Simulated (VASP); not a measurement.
A run of VASP 6.6.1 is set up as follows.

The input INCAR:

```
PREC = Accurate
ENCUT = 600
EDIFF = 1E-7
ISMEAR = -1
SIGMA = 0.02
LREAL = F
LASPH = T
NELM = 60
ALGO = Normal
ISIF = 3
LWAVE = F
LCHARG = F
GGA = PS
IBRION = 2
NSW = 100
EDIFFG = -0.01
```

File KPOINTS:

```
regular mesh
0
Gamma
  4 4 4
```

Contents of POSCAR:

```
TlOsS3
1.0
    4.9797000000      0.0000000000      0.0000000000
    0.0000000000      4.9797000000      0.0000000000
    0.0000000000      0.0000000000      4.9797000000
Tl Os S
1 1 3
Direct
    0.0000000000      0.0000000000      0.0000000000
    0.5000000000      0.5000000000      0.5000000000
    0.5000000000      0.5000000000      0.0000000000
    0.5000000000      0.0000000000      0.5000000000
    0.0000000000      0.5000000000      0.5000000000
```

Potentials or basis: VASP PAW PBE potentials, release 64 (Tl_d, Os, S).

Command:

```bash
$ cat potpaw_PBE.64/Tl_d/POTCAR potpaw_PBE.64/Os/POTCAR potpaw_PBE.64/S/POTCAR > POTCAR
$ mpirun -np 1 vasp_std > vasp.out
```

(1) Estimate the relaxed cell.

(2) Predict the space group after relaxing (to 0.05 Å).

(3) Predict the relaxed volume.

Answers

(1) a = 4.660 Å, b = 4.660 Å, c = 4.660 Å, α = 90.00°, β = 90.00°, γ = 90.00°.

(2) Pm-3m (No. 221).

(3) 20.24 Å³/atom.

Caveat: the volume moved by over 15 % at a fixed basis, so the end points are rough; the PAW data sets were made with another functional, which shifts forces and pressure a little.

Run time: the PBEsol cell relaxation behind this (5 atoms in its input) took 53 s of wall time on one MPI rank of Intel Xeon 6975P-C (Granite Rapids). The host was shared with other jobs.

A second look at the settings:

There is a warning in the output of the VASP run above:

```
Your highest band is occupied at some k-points! Unless you are
performing a calculation for an insulator or semiconductor, without
unoccupied bands, you have included TOO FEW BANDS!! Please increase
the parameter NBANDS in file INCAR to ensure that the highest band
is unoccupied at all k-points. It is always recommended to include
a few unoccupied bands to accelerate the convergence of
molecular-dynamics runs (even for insulators or semiconductors),
since the presence of unoccupied bands improves wavefunction
prediction and helps to suppress 'band-crossings'.
```

With 23 bands the highest one wasn't always empty. A run without an empty band can't tell whether further states should be occupied, and if they should, its results are off.

The run was repeated with this line in the INCAR, and nothing else changed:

```
NBANDS = 33
```

The warning no longer appears.

|  | first run | second run |
| --- | --- | --- |
| relaxed volume per atom (Å³) | 20.24 | 20.24 |
| relaxed length of the first cell vector (Å) | 4.660 | 4.660 |

Here the values hardly move, which could only be known by checking.

Both runs used VASP 6.6.1, the later one in a build with local bug fixes. The second took 70 s on one core of an Intel Xeon 6975P-C, on a shared host.
